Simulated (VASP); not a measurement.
Zr3PdSe4:

```xyz
8
Lattice="7.1757 0.0810 0.0410 -3.5177 6.1528 0.0058 0.0209 0.0155 3.6738" Properties=species:S:1:pos:R:3 pbc="T T T"
Zr   -1.4874    3.1040    3.6496
Zr    0.0257    6.0614    3.6731
Zr    1.6910    3.2337    3.6243
Pd   -0.0122    0.1317    3.6700
Se   -1.7338    5.1591    1.8248
Se   -0.0110    1.9402    1.6308
Se    3.7676    2.0636    1.9592
Se    1.8281    5.1006    1.7754
```

The cell was built by a generator and needn't be a form met in nature.

```yaml
Program: VASP 6.6.1
Task: relaxation of cell and atoms
Functional: PBE
Potentials_or_basis: VASP PAW PBE potentials, release 64 (Zr_sv, Pd, Se)
Cutoff: 520 eV
k_mesh: 4 × 4 × 6
Occupations: gaussian, width 0.15 eV
Spin: no spin polarisation
```

At the start: pressure 2.2 GPa; volume 20.40 Å³/atom.

Problem. Where does the relaxation end?

Solution. Over 43 steps the energy falls by 80.2 meV/atom and the volume is 20.65 Å³/atom (+1.2 %); space group Amm2 (No. 38, to 0.05 Å).

Step by step:
```tsv
step	energy change (eV)	largest force (eV/Å)	pressure (GPa)	volume (Å³)
1	0.0000	2.1465	2.16	163.24
3	-0.2987	0.8025	-3.03	169.18
5	-0.4218	0.5432	0.58	162.80
7	-0.4890	0.3021	-0.03	162.91
9	-0.5136	0.2437	-0.14	162.74
11	-0.5227	0.2460	0.32	162.15
13	-0.5305	0.2510	0.95	161.37
15	-0.5442	0.3031	0.10	163.02
17	-0.5652	0.2514	-0.42	164.07
19	-0.5790	0.2623	-0.81	165.32
21	-0.5918	0.2630	0.08	164.33
23	-0.5937	0.2849	0.35	164.07
25	-0.6084	0.1768	-0.03	164.50
27	-0.6182	0.1859	-0.37	164.99
29	-0.6265	0.1508	0.30	164.11
31	-0.6331	0.1949	0.01	164.85
33	-0.6359	0.0935	-0.04	164.93
35	-0.6388	0.0867	0.09	164.93
37	-0.6406	0.0477	0.09	165.11
39	-0.6408	0.0432	-0.04	165.32
41	-0.6413	0.0314	-0.01	165.26
43	-0.6415	0.0210	0.03	165.20
```

Final structure:
```cif
data_structure
_symmetry_space_group_name_H-M 'P 1'
_symmetry_Int_Tables_number 1
_cell_length_a 7.2552
_cell_length_b 7.2643
_cell_length_c 3.6344
_cell_angle_alpha 89.988
_cell_angle_beta 90.029
_cell_angle_gamma 120.405
_cell_volume 165.20
loop_
_atom_site_label
_atom_site_type_symbol
_atom_site_fract_x
_atom_site_fract_y
_atom_site_fract_z
_atom_site_occupancy
Zr1 Zr 0.02513 0.49757 0.98728 1
Zr2 Zr 0.49883 0.96908 0.98770 1
Zr3 Zr 0.49736 0.49581 0.98758 1
Pd1 Pd 0.95255 0.04690 0.98717 1
Se1 Se 0.16960 0.82686 0.48707 1
Se2 Se 0.17723 0.33106 0.48735 1
Se3 Se 0.67279 0.32062 0.48734 1
Se4 Se 0.66660 0.81697 0.48789 1
```

Cost: the PBE cell relaxation behind this (8 atoms in its input) took 24 min (wall time) on 4 MPI ranks of AMD EPYC 7R13 (Zen 3). The command was `mpirun -np 4 vasp_std > vasp.out`. The host was shared with other jobs, which can slow a run.

Follow-up:

The output of the VASP run above holds a warning:

```
You have a (more or less) 'small supercell' and for smaller cells
it is recommended to use the reciprocal-space projection scheme!
The real-space optimization is not efficient for small cells and it
is also less accurate ...
Therefore, set LREAL=.FALSE. in the INCAR file.
```

LREAL = Auto evaluates the projectors on a real-space grid. That approximation is meant to save time in large cells, and LREAL = .FALSE. avoids its error.

The run was repeated with this line in the INCAR, and nothing else changed:

```
LREAL = .FALSE.
```

The warning no longer appears.

|  | first run | second run |
| --- | --- | --- |
| relaxed volume per atom (Å³) | 20.65 | 20.69 |
| relaxed length of the first cell vector (Å) | 7.255 | 7.264 |
| relaxed length of the second cell vector (Å) | 7.264 | 7.265 |
| relaxed length of the third cell vector (Å) | 3.634 | 3.637 |

Here the values hardly move, which could only be known by checking.

Both runs used VASP 6.6.1, the later one in a build with local bug fixes. The second took 95 min on one core of an Intel Xeon Platinum 8375C, on a shared host.
